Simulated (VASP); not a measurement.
A run of VASP 6.6.1 is set up as follows.

Contents of INCAR:

```
SYSTEM = LiPm3
ALGO     = Normal         ! electronic algorithm
EDIFF    = 1E-7           ! SCF threshold, eV
ENCUT    = 520            ! plane-wave cutoff, eV
GGA      = PE             ! functional
ISIF     = 2              ! what is computed and relaxed
ISMEAR   = -1             ! smearing method
ISPIN    = 2              ! spin polarisation
LASPH    = .True.         ! aspherical terms in the spheres
LCHARG   = .False.        ! write CHGCAR
LMAXMIX  = 6              ! l up to which the mixer works
LORBIT   = 11             ! projections on sites
LREAL    = .False.        ! projectors in reciprocal space
LWAVE    = .False.        ! write WAVECAR
MAGMOM   = 4 4 4 0        ! initial moments
NBANDS   = 36             ! bands
NELM     = 150            ! most SCF steps
PREC     = Accurate       ! precision mode
SIGMA    = 0.05           ! smearing width, eV
```

KPOINTS

```
k-points
0
Gamma
  6 6 6
  0 0 0
```

File POSCAR:

```
LiPm3
1.0
    4.9989420000      0.0000000000      0.0000000000
    0.0000000000      4.9989420000      0.0000000000
    0.0000000000      0.0000000000      4.9989420000
Pm Li
3 1
Direct
    0.0000000000      0.5000000000      0.5000000000
    0.5000000000      0.0000000000      0.5000000000
    0.5000000000      0.5000000000      0.0000000000
    0.0000000000      0.0000000000      0.0000000000
```

Potentials or basis: VASP PAW PBE potentials, release 64 (Pm, Li_sv).

The run is started by

```console
$ cat potpaw_PBE.64/Pm/POTCAR potpaw_PBE.64/Li_sv/POTCAR > POTCAR
$ mpirun -np 1 vasp_std > vasp.out
```

Task: Predict the net moment.

Result: 16.69 μB per cell.

Task: Estimate the band gap on the k mesh.

Result: None (metal or under the smearing width).

Task: Estimate the site moments.

Result: Pm +4.71; Li +0.01 μB.

Caveat: the magnetic or orbital state may not be the lowest; spin-orbit coupling is left out, which moves the levels of the heavy elements; without U or exact exchange the f levels are misplaced, which can close gaps and shift moments and volumes. The state reached can hang on the start; a lower one may exist.

The PBE single point behind this (4 atoms in its input) took 12 min of wall time on one MPI rank of AMD EPYC 9R45 (Zen 5). The host was shared with other jobs.

A second look at the settings:

There is a warning in the output of the VASP run above:

```
Your highest band is occupied at some k-points! Unless you are
performing a calculation for an insulator or semiconductor, without
unoccupied bands, you have included TOO FEW BANDS!! Please increase
the parameter NBANDS in file INCAR to ensure that the highest band
is unoccupied at all k-points. It is always recommended to include
a few unoccupied bands to accelerate the convergence of
molecular-dynamics runs (even for insulators or semiconductors),
since the presence of unoccupied bands improves wavefunction
prediction and helps to suppress 'band-crossings'.
```

With 36 bands the highest one wasn't always empty. A run without an empty band can't tell whether further states should be occupied, and if they should, its results are off.

The run was repeated with this line in the INCAR, and nothing else changed:

```
NBANDS = 51
```

The warning no longer appears.

|  | first run | second run |
| --- | --- | --- |
| size of the cell's net moment (μB) | 16.69 | 16.69 |

Here the values hardly move, which could only be known by checking.

Both runs used VASP 6.6.1, the later one in a build with local bug fixes. The second took 6.1 min on one core of an Intel Xeon 6975P-C, on a shared host.
